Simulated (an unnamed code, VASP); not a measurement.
## One calculation of MgO, two programs

The input INCAR:

```
SYSTEM = MgO
PREC = Accurate
ENCUT = 600
EDIFF = 1E-6
ISMEAR = 0
SIGMA = 0.05
LREAL = .FALSE.
LASPH = .TRUE.
NELM = 120
ALGO = Normal
ISIF = 2
LWAVE = .FALSE.
LCHARG = .TRUE.
LELF = .TRUE.
LVHAR = .TRUE.
NBANDS = 15
GGA_COMPAT = .FALSE.
```

File KPOINTS:

```
regular mesh
0
G
  9 9 8
  0 0 0
```

File POSCAR:

```
MgO
1.0
    3.0261615305      0.0000000000      0.0000000000
   -1.5130807653      2.6207327614      0.0000000000
    0.0000000000      0.0000000000      2.7600704000
Mg O
1 1
Direct
    0.0000000000      0.0000000000      0.0000000000
    0.3333333333      0.6666666667      0.5000000000
```

Input for the unnamed code:

```yaml
crystal:
  lattice:
    - [3.0261615305, 0.0, 0.0]
    - [-1.5130807653, 2.6207327614, 0.0]
    - [0.0, 0.0, 2.7600704]
  atoms:
    - { symbol: Mg, position: [0.0, 0.0, 0.0] }
    - { symbol: O, position: [0.3333333333, 0.6666666667, 0.5] }
basis:
  ecutwfc: 420
kpoints:
  mp_grid: { grid: [9, 9, 8] }
hamiltonian:
  xc: lda
scf:
  occupations: { method: gaussian, width: 0.05 }
output:
  forces: true
  stress: true
  eigenvalues: true
```

Change from the starting cell: strain +0.030 along x and y, +0.030 along z, atoms carried along.

Alike in both runs: task single point; functional LDA; k mesh 9 × 9 × 8; occupations gaussian, width 0.05 eV; no spin polarisation.

|  | VASP | unnamed code |
| --- | --- | --- |
| version | VASP 6.6.1 | unnamed code |
| potentials or method | VASP PAW LDA potentials, release 64 (Mg_sv, O), cutoff 600 eV | scalar-relativistic, plane waves, PAW |
| valence electrons in the cell | 16 | 16 |

The unnamed code gave:

```
gap on the k mesh at the Fermi level (eV) : 2.33
least direct gap on the mesh (eV)         : 2.71
```

**Question.** What did VASP give for the same quantities?

**Answer.** gap on the k mesh at the Fermi level (eV): 2.35; least direct gap on the mesh (eV): 2.73.

LDA's correlation is that of Perdew and Zunger in VASP and of Perdew and Wang (1992) in the unnamed code.

Noted on VASP's run: the cutoff is short for stress, so the pressure is rough.

A second look at the settings:

A setting needs another look in the VASP run above. ENCUT = 600 eV leaves little margin over the default cutoff (ENMAX) of the Mg_sv potential. An incomplete basis shows most in the stress, where it acts as a false pressure (Pulay stress), and so also in a relaxed cell. The usual choice for stresses is about 1.3 times the largest ENMAX.

So the calculation was run again with this line in the INCAR, and nothing else changed:

```
ENCUT = 650
```

|  | first run | second run |
| --- | --- | --- |
| pressure (GPa) | -18.12 | -18.42 |
| gap on the k mesh (eV) | 2.35 | 2.35 |

With the change the pressure falls by 0.30 GPa. As far as this setting goes, the second run's values are the better ones. The other settings and the input cell are as before, and weren't tested.

Both runs used VASP 6.6.1, the later one in a build with local bug fixes that don't change this comparison.

The VASP run was launched with:

```sh
cat potpaw_LDA.64/Mg_sv/POTCAR potpaw_LDA.64/O/POTCAR > POTCAR
mpirun -np 1 vasp_std > vasp.out
```
